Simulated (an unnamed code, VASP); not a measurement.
# Cross-check of SiO2 between VASP and the unnamed code, part 2 of 2

One calculation is typed for both programs; each brings its own data sets. How far apart do they land? The cell is taken from a series of runs on this material, whose earlier steps may have relaxed, scaled, displaced or heated it; both programs get it as it stands.

VASP 6.6.1 and the unnamed code.

So far: Starting point; VASP: zone-centre phonons, LDA, pair 1.

## Step 3: unnamed code: zone-centre phonons, LDA, pair 1

Level of this step: the unnamed code beside VASP: Kohn-Sham DFT, plane waves, LDA (unnamed code).

The unnamed code runs on its PAW soft_1 files.

The same cell, functional (in two slightly different forms) and mesh now go to the unnamed code, which takes its cutoff from its data sets.

File input.yaml:

```yaml
crystal:
  lattice:
    - [2.5826657152, 0.0, 0.0]
    - [-1.2913328576, 2.3261202837, 0.0]
    - [0.0, 0.0, 28.7]
  atoms:
    - { symbol: Si, position: [0.3302963899, 0.6605927798, 0.3484320557] }
    - { symbol: O, position: [0.6681851383, 0.3363702767, 0.3857851059] }
    - { symbol: O, position: [0.6681851383, 0.3363702767, 0.3110790055] }
  periodic: [true, true, false]
kpoints:
  mp_grid: { grid: [12, 12, 1] }
hamiltonian:
  xc: lda
  pseudopotentials: { kind: paw, paw: { folder: soft_1 }, xc_functional: pbe }
scf:
  occupations: { method: fixed }
output:
  eigenvalues: true
phonons:
  method: dfpt
```

Launch:

```sh
dft run input.yaml --threads 4 --pin off --max-ram 16384MiB --backend cpu --events-out ev --progress --plain --runs-dir out
```

Numbers of over 12 decimals in the logs are rounded to 6 here.

The log of the run:

```text
Warning: crystal.symmetry: narrowed to the stabiliser of the run's FFT grids — unitary ops 4 → 2. A phonons.method: dfpt run fills in the rows of the dynamical matrix that it does not solve by its symmetry operations, which is exact only for operations that map its FFT grids onto themselves: filled in by any other, the frequencies could depend on the order in which like atoms are typed, or, by more than the grids' own error, on where the crystal sits among the grids' points. Excluded: 2 operations. The run can therefore solve more perturbations, solve them on more k-points, or both, and cost more. [rest of the remark cut]
Engine: dft, aarch64-unknown-linux-gnu
Pseudopotentials: kind: paw
Pseudopotential: Si, paw, valence charge 4, recommended cutoff 420 eV (normal), soft_1/Si.paw
Pseudopotential: O, paw, valence charge 6, recommended cutoff 420 eV (normal), soft_1/O.paw
Functional definition: SPW92
  exchange = slater_x
  correlation = pw_c
Crystal: 3 atoms, lattice volume = 172.418 Å³
Basis set: ecut = 420 eV, 3449 PW (Γ), exchange–correlation on 36×36×384 points (8 copies of the dense FFT grid, shifted against one another)
Bands: 12, of which v1, the nominal top of the filled ones, is band 8 counted from 1 (7 counted from 0)
Symmetry: 4 space group operations
k-points: 43 of 144 (irreducible under 2 space group operations, time reversal used)
Non-local potential: Si, projectors of the file, l = 0: 2, l = 1: 2, l = 2: 1
Non-local potential: O, projectors of the file, l = 0: 2, l = 1: 2, l = 2: 1
PAW form: soft (Blöchl's): semilocal exchange-correlation on the pseudo side does not see the compensation charge
PAW frozen core: Si, regenerated for the run's functional, and the local potential with it (the file was generated under x = pbe(κ = 0.804, μ = 0.219515), c = pbe(β = 0.066725))
PAW frozen core: O, regenerated for the run's functional, and the local potential with it (the file was generated under x = pbe(κ = 0.804, μ = 0.219515), c = pbe(β = 0.066725))
PAW one-centre angular grid: Si, 110 points (default); XC on 64 Gauss nodes
PAW one-centre angular grid: O, 110 points (default); XC on 64 Gauss nodes
Initial density: superposition of atomic densities (neutral atoms: chi_scale 0, normalization atom)
Initial wavefunctions: pseudopotential atomic-orbital guess
Functional: x = slater, c = lda
SCF iter   1: F=—  HF=-1721.600867 eV  |F-HF|=—  |Δ(HF+E_count)|=         —  Δρ=6.38e-2  dr2=6.86e0  ethr=3.10e-3  ⟨swp⟩=7.8  Hψ=4212  notcnv=0  defer=81
preconditioner: auto → none  [insulator: Δε(μ)=4.833 eV  Ē_g=17.549 eV  n_scr=16 (ndim 8)  ℏωp=11.3 eV  f_vac=0.800  ε∞_Penn≈1.4]
SCF iter   2: F=—  HF=-1720.093189 eV  |F-HF|=—  |Δ(HF+E_count)|=    1.51e0  Δρ=3.93e-2  dr2=1.73e0  ethr=3.10e-3  ⟨swp⟩=6.8  Hψ=2521  notcnv=0  defer=85
SCF iter   3: F=—  HF=-1719.609452 eV  |F-HF|=—  |Δ(HF+E_count)|=   4.84e-1  Δρ=1.05e-2  dr2=7.86e-2  ethr=3.10e-3  ⟨swp⟩=4.2  Hψ=1653  notcnv=0  defer=82
SCF iter   4: F=—  HF=-1719.592131 eV  |F-HF|=—  |Δ(HF+E_count)|=   1.73e-2  Δρ=1.18e-3  dr2=3.47e-3  ethr=4.91e-4  ⟨swp⟩=3.7  Hψ=1145  notcnv=0  defer=86
SCF iter   5: F=—  HF=-1719.590998 eV  |F-HF|=—  |Δ(HF+E_count)|=   1.13e-3  Δρ=2.94e-4  dr2=7.41e-5  ethr=2.17e-5  ⟨swp⟩=3.7  Hψ=1280  notcnv=0  defer=86
SCF iter   6: F=—  HF=-1719.590995 eV  |F-HF|=—  |Δ(HF+E_count)|=   3.72e-6  Δρ=8.30e-5  dr2=5.21e-6  ethr=4.63e-7  ⟨swp⟩=3.7  Hψ=1267  notcnv=0  defer=86
SCF iter   7: F=—  HF=-1719.590996 eV  |F-HF|=—  |Δ(HF+E_count)|=   9.00e-7  Δρ=1.86e-5  dr2=2.55e-7  ethr=3.25e-8  ⟨swp⟩=2.7  Hψ=914  notcnv=0  defer=86
SCF iter   8: F=—  HF=-1719.590995 eV  |F-HF|=—  |Δ(HF+E_count)|=   7.80e-7  Δρ=1.17e-6  dr2=2.20e-9  ethr=1.60e-9  ⟨swp⟩=3.0  Hψ=1103  notcnv=0  defer=86
SCF iter   9: F=-1719.590995 eV  HF=-1719.590995 eV  |F-HF|=2.57e-11  |Δ(HF+E_count)|=  2.27e-11  Δρ=2.80e-7  dr2=3.57e-11  ethr=1.00e-12  ⟨swp⟩=26.2  Hψ=7675  notcnv=0
SCF 1 converged in 9 iterations: F = -1719.590995 eV  dr2 = 3.57e-11
  greatest PAW one-centre occupation: 0.866 electrons in one spin orbital (limit 2), on the O atom at site 2 (counted from 0), in its partial waves of l = 0
DFPT response loops at Γ: preconditioner auto → none (the input reference at scf.mixing.eps_inf says where Resta's filter doesn't serve); β = 0.50; Broyden in place of MSR1
SCF converged after 9 iterations
Free energy (F): -1719.590995 eV
Harris-Foulkes:  -1719.590995 eV  (|F-HF|=2.57e-11)
Internal energy: -1719.590995 eV  (E = F + TS)
E sigma→0 (E₀):  -1719.590995 eV
Fermi energy:    -8.934695 eV
--- Per-component energies (eV) ---
  E_band       = -264.623993
  E_kinetic    = 384.988450
  E_local      = -23732.020025  (includes V_loc(G=0)·N_el)
  E_nonlocal   = 128.989060
  E_hartree    = 11637.803946
  E_xc         = -198.578357
  E_vxc        = -231.664333  (∫ρ·V_xc dr)
  E_paw        = -788.046164  (= ΣΔE_a)
  E_vpaw       = -90.526620  (= ΣTr[D̂ρ^β])
  E_aug_tail   = 0.001600  (compensation charges beyond the density's cutoff)
  E_ewald      = 10846.992320
  E_core_change = 0.278174  (= ΣΔE_core)
  E_smearing   = -0.000000  (= −TS)
  E_closure    = -0.000000  (closes the sum)
  Σ components = -1719.590995   (vs F -1719.590995, Δ=0.00e0)
--- Band table (eV; the first three rows and the last of 43) ---
  k-point 0: bands = [... 4 lower, -11.1078, -10.1261, -9.8027, -9.7055, -5.9156, -0.7934 (-0.7935°), -0.2960, 0.1209]
  k-point 1: bands = [... 4 lower, -11.2080, -10.3115, -9.9918, -9.7762, -5.3651, -0.4858 (-0.4860°), -0.1359, 0.3723]
  k-point 2: bands = [... 4 lower, -11.4688, -11.3458, -9.9641, -9.8566, -4.4204, -0.1990 (-0.1990°), 0.2234, 0.4312]
  k-point 42: bands = [... 4 lower, -14.2622, -13.2516, -12.0881, -9.0388, -3.6588, -1.4579, 2.2796, 3.5898]
  ° read free of the cell's end (the report's vacuum.weakly_bound_levels)
--- Phonons (Γ-DFPT): 9 representative perturbations + reference, on 43 of 144 k-points (Σ response iterations 35) ---
  ASR residual: 8.477e-5 → 0.000e0 eV/Å²; symmetrization residual: 3.606e-6 eV/Å²
  The last average, over the group as it would stand without the narrowing to the FFT grids, took up to 1.344e-6 eV/Å² of the zone centre's force constants
  ASR residual per site (eV/Å²): 3.52e-5 8.47e-5 8.48e-5
  Γ frequencies (cm⁻¹): -338.72 -265.00 0.00 0.00 0.00 372.00 458.55 860.23 877.60
  non-analytic LO–TO correction: not included (Born effective charges unavailable; polar crystals: no LO–TO splitting at Γ)
```

Run time: 19 s. Hardware: 4 threads of Arm Neoverse V1, shared host; peak memory 0.58 GiB.

## Step 4: Differences

Known differences besides the potentials themselves: fixed occupations in the unnamed code, narrow Gaussian smearing in VASP; the unnamed code cuts the interaction across the vacuum, VASP repeats the sheet with a dipole correction (LDIPOL); the cutoff is 420 eV in the unnamed code and 600 eV in VASP; VASP's log shows a relativistic correction to its local exchange, the unnamed code's none. Total energies have different zeros and are not compared.

Compared:

| quantity | unnamed code | VASP | difference |
| --- | --- | --- | --- |
| frequency 3 of the sorted lists (cm⁻¹) | 0.0 | -146.2 | +146.2 |

That frequency is where the two lists differ most. Here are all the zone-centre modes by rising frequency (cm⁻¹; imaginary ones negative). Three are rigid translations and should lie at zero:

| program | modes |
| --- | --- |
| unnamed code | -338.7, -265.0, 0.0, 0.0, 0.0, 372.0, 458.6, 860.2, 877.6 |
| VASP | -334.3, -256.4, -146.2, -0.1, -0.1, 379.5, 466.2, 859.3, 951.0 |

Not compared: the zone-centre modes one by one (VASP has an acoustic mode far from zero). Where the cell holds vacuum, a pressure given here is an average over it and none of the material.

## Step 5: unnamed code: zone-centre phonons, LDA, pair 2

Second derivatives magnify differences that forces hide, and they need a tight electronic threshold.

The cell is taken from a series of runs on this material, whose earlier steps may have relaxed, scaled, displaced or heated it; both programs get it as it stands.

input.yaml, the sections that differ from step 3:

```yaml
crystal:
  lattice:
    - [2.6343190296, 0.0, 0.0]
    - [-1.3171595148, 2.2813872013, 0.0]
    - [0.0, 0.0, 28.7]
  atoms:
    - { symbol: Si, position: [0.3333333333, 0.6666666667, 0.3484320557] }
    - { symbol: O, position: [0.6666666667, 0.3333333333, 0.3857603552] }
    - { symbol: O, position: [0.6666666667, 0.3333333333, 0.3111037563] }
  periodic: [true, true, false]
# kpoints, hamiltonian, scf, output, phonons: as in step 3
```

The log of the run:

```text
[...]
Crystal: 3 atoms, lattice volume = 172.484 Å³
Basis set: ecut = 420 eV, 3449 PW (Γ), exchange–correlation on 36×36×384 points (8 copies of the dense FFT grid, shifted against one another)
Bands: 12, of which v1, the nominal top of the filled ones, is band 8 counted from 1 (7 counted from 0)
Symmetry: 12 space group operations
[...]
k-point 42: bands = [... 4 lower, -14.1239, -13.3062, -12.1582, -9.0639, -3.5893, -1.2911, 2.5989, 3.7541]
  ° read free of the cell's end (the report's vacuum.weakly_bound_levels)
[...]
ASR residual: 7.806e-5 → 0.000e0 eV/Å²; symmetrization residual: 1.397e-5 eV/Å²
[...]
ASR residual per site (eV/Å²): 7.81e-5 5.77e-5 5.67e-5
  Γ frequencies (cm⁻¹): -305.06 -305.06 0.00 0.00 0.00 416.76 416.76 860.07 875.96
[...]
[key lines of the parts left out:]
SCF converged after 9 iterations
Free energy (F): -1719.618881 eV
Fermi energy:    -8.927810 eV
```

Elapsed: 16 s, on 4 threads of Arm Neoverse V1, shared host; peak memory 0.58 GiB.

## Step 6: VASP: zone-centre phonons, LDA, pair 2

The same cell, functional (in two slightly different forms) and mesh now go to VASP, with its own data sets.

File INCAR:

```
SYSTEM = SiO2
PREC = Accurate
ENCUT = 600
EDIFF = 1E-08
NELM = 120
ISMEAR = 0
SIGMA = 0.01
LREAL = .FALSE.
ALGO = Normal
GGA = PW92
NBANDS = 14
LORBIT = 11
LWAVE = .FALSE.
LCHARG = .FALSE.
ISIF = 2
LDIPOL = .TRUE.
IDIPOL = 3
DIPOL = 0.5 0.5 0.348
LVHAR = .TRUE.
IBRION = 8
LASPH = .TRUE.
GGA_COMPAT = .FALSE.
EFERMI = MIDGAP
NELMDL = -8
KPAR = 2
```

File POSCAR:

```
SiO2
1.0
    2.6343190296      0.0000000000      0.0000000000
   -1.3171595148      2.2813872013      0.0000000000
    0.0000000000      0.0000000000     28.7000000000
Si O
1 2
Direct
    0.3333333333      0.6666666667      0.3484320557
    0.6666666666      0.3333333334      0.3857603551
    0.6666666666      0.3333333334      0.3111037562
```

File KPOINTS:

```
Automatic mesh
0
Gamma
12 12 1
0 0 0
```

PAW data sets: Si and O (LDA family, release 64).

Launch:

```sh
mpirun -np 2 vasp_std
```

The log of the run:

```text
[banner, memory and clock lines left out]
running    2 mpi-ranks, on    1 nodes
[...]
[... a notice as in an earlier step ...]

 LDA part: xc-table for (Slater(with rela. corr.)+PW92), standard interpolation
 POSCAR, INCAR and KPOINTS ok, starting setup
[...]
entering main loop
       N       E                     dE             d eps       ncg     rms          rms(c)
DAV:   1     0.163356222171E+03    0.16336E+03   -0.65052E+03   556   0.943E+02
DAV:   2    -0.687556238659E+01   -0.17023E+03   -0.15012E+03   954   0.203E+02
DAV:   3    -0.248962420417E+02   -0.18021E+02   -0.17872E+02   688   0.902E+01
DAV:   4    -0.252029417831E+02   -0.30670E+00   -0.30597E+00   712   0.136E+01
[...]
DAV:  24    -0.228864885604E+02   -0.94667E-07   -0.11767E-09   542   0.138E-04    0.116E-05
DAV:  25    -0.228864885945E+02   -0.34151E-07   -0.24679E-10   536   0.866E-05    0.237E-05
DAV:  26    -0.228864885980E+02   -0.35016E-08   -0.23838E-11   560   0.358E-05
   1 F= -.22886489E+02 E0= -.22886489E+02  d E =0.000000E+00
[...]
RMM:   9    -0.343728786202E+00   -0.36698E-06   -0.35917E-08  4080   0.773E-05    0.166E-05
RMM:  10    -0.343728814218E+00   -0.28016E-07    0.64593E-08  4117   0.356E-05    0.424E-06
RMM:  11    -0.343728823143E+00   -0.89246E-08    0.47570E-08  4061   0.265E-05    0.181E-06
 first order change of Fermi-energy  -0.55318E-06
 force on displaced ion       2 direction 1 :   0.111   0.003  -0.000
 Linear response progress:
  Degree of freedom:   4/  4
       N       E                     dE             d eps       ncg     rms          rms(c)
RMM:   1    -0.396137383937E+00   -0.39614E+00    0.70218E-01  1297   0.474E+00
RMM:   2    -0.399283373649E+00   -0.31460E-02   -0.19710E-02   963   0.105E+00    0.340E-01
RMM:   3    -0.398920487029E+00    0.36289E-03   -0.85657E-03   947   0.573E-01    0.152E-01
RMM:   4    -0.398980605232E+00   -0.60118E-04   -0.63906E-04   980   0.181E-01    0.748E-02
[...]
RMM:  22    -0.399961366690E+00   -0.43777E-07    0.19360E-09   994   0.255E-05    0.198E-07
RMM:  23    -0.399961380518E+00   -0.13828E-07    0.13384E-08   962   0.252E-05    0.102E-07
RMM:  24    -0.399961385166E+00   -0.46478E-08    0.12909E-08   974   0.251E-05    0.533E-08
 first order change of Fermi-energy  -0.17799E+01
 force on displaced ion       2 direction 3 :   0.000   0.000 -37.909
 Linear response finished
```

From OUTCAR (step 6):

```text
  Total       -2.2469475     -2.2469475      0.0230372      0.0000000     -0.0000000     -0.0000000
  in kB      -20.8715280    -20.8715280      0.2139887      0.0000000     -0.0000000     -0.0000000
  external PRESSURE =     -13.8430224 kB  Pullay stress =       0.0000000 kB

 POSITION                                       TOTAL-FORCE (eV/Angst)
 -----------------------------------------------------------------------------------
     -0.00000      1.52092     10.00000         0.000000      0.000000     -0.000000
      1.31716      0.76046     11.07132         0.000000      0.000000      0.053932
      1.31716      0.76046      8.92868        -0.000000     -0.000000     -0.053932
 -----------------------------------------------------------------------------------
    total drift:                                0.000001     -0.000000      0.000112

[... 2 further parts left out ...]
```

## Step 7: Differences

Compared:

| quantity | unnamed code | VASP | difference |
| --- | --- | --- | --- |
| frequency 3 of the sorted lists (cm⁻¹) | 0.0 | -146.7 | +146.7 |

That frequency is where the two lists differ most. Here are all the zone-centre modes by rising frequency (cm⁻¹; imaginary ones negative). Three are rigid translations and should lie at zero:

| program | modes |
| --- | --- |
| unnamed code | -305.1, -305.1, 0.0, 0.0, 0.0, 416.8, 416.8, 860.1, 876.0 |
| VASP | -297.0, -297.0, -146.7, -0.4, -0.4, 424.6, 424.6, 859.2, 949.5 |

Not compared: the zone-centre modes one by one (VASP has an acoustic mode far from zero). Where the cell holds vacuum, a pressure given here is an average over it and none of the material.

## Step 8: Summary of results

```json
{"difference in frequency 3 of the sorted lists (zone-centre phonons, LDA, pair 1)": "146 cm⁻¹", "difference in frequency 3 of the sorted lists (zone-centre phonons, LDA, pair 2)": "147 cm⁻¹"}
```

The difference in frequency 3 of the sorted lists is 146 cm⁻¹ (zone-centre phonons, LDA, pair 1). What causes the difference of the zone-centre phonons, LDA, pair 1 pair stays open here. What causes the difference of the zone-centre phonons, LDA, pair 2 pair stays open here. Such differences can come from data sets, numerical settings and the points named under the comparisons, not from the functional's error against experiment.

## Going back: the dipole correction in a response run

The input of VASP's phonon run in step 6 combines linear response (IBRION = 8) with the dipole correction (LDIPOL). VASP doesn't warn of that, but in this version the combination can spoil the modes that move atoms along the normal. The modes show it: a free slab can be moved in any direction at no cost, so three of them must be zero, yet only two lie within 10 cm⁻¹ of zero.

The rerun leaves the dipole correction out. Changes to INCAR:

```diff
-LDIPOL = .TRUE.
-IDIPOL = 3
-DIPOL = 0.5 0.5 0.348
-LVHAR = .TRUE.
```

The runs side by side:

| run | LDIPOL |
| --- | --- |
| first run | on |
| rerun | off |
| finite displacements | on |

The modes in cm⁻¹, with imaginary ones negative and each column sorted, so that a row need not be the same vibration throughout:

| no. | first run | rerun | finite displacements | unnamed code, unchanged |
| --- | --- | --- | --- | --- |
| 1 | -297.0 | -297.0 | -299.7 | -305.1 |
| 2 | -297.0 | -297.0 | -299.7 | -305.1 |
| 3 | -146.7 | -0.4 | -0.2 | 0.0 |
| 4 | -0.4 | -0.4 | -0.2 | 0.0 |
| 5 | -0.4 | 0.0 | 0.0 | 0.0 |
| 6 | 424.6 | 424.6 | 424.4 | 416.8 |
| 7 | 424.6 | 424.6 | 424.4 | 416.8 |
| 8 | 859.2 | 858.2 | 858.3 | 860.1 |
| 9 | 949.5 | 865.4 | 870.8 | 876.0 |

Finite displacements (IBRION = 6) are an independent check, and do work with the dipole correction. Row by row, the rerun and that check differ by at most 5.5 cm⁻¹. Differences are taken before rounding. The first run was on 2 MPI ranks of Intel Xeon Platinum 8559C (Emerald Rapids), shared host. The new runs used another build of VASP 6.6.1, on 2 MPI ranks of AMD EPYC (Zen 4) in a virtual machine, shared host.

Other runs of this study shared this setting, and were rerun too (modes are numbered from the lowest):

| run | quantity | first | rerun |
| --- | --- | --- | --- |
| LDA phonon run, first cell vector 2.583 Å | mode 3 (cm⁻¹) | -146.2 | -0.1 |
|  | mode 9 (cm⁻¹) | 951.0 | 867.2 |

Row by row, the first run and the rerun differ most at no. 3 (-146.7 against -0.4 cm⁻¹) and no. 9 (949.5 against 865.4 cm⁻¹). Row by row, the rerun and the unnamed code differ most at no. 1 (-297.0 against -305.1 cm⁻¹) and no. 9 (865.4 against 876.0 cm⁻¹). The new values replace the first ones. The other numbers above are still those of the first settings.

[Lines on the potential files, build, host, timing and source positions are cut from VASP's logs without a mark.]

[Logs are printed without paths, hosts, clocks, repeated set-up lines and the standing remarks that a program may print on its own settings, such as how far it seeks lower states.]

[Hosts, paths, dates, database ids (printed as entryN), source tags and the programs' standing remarks are cut or masked in the printed files.]

[VASP runs that did not converge can be left out without a line of their own.]
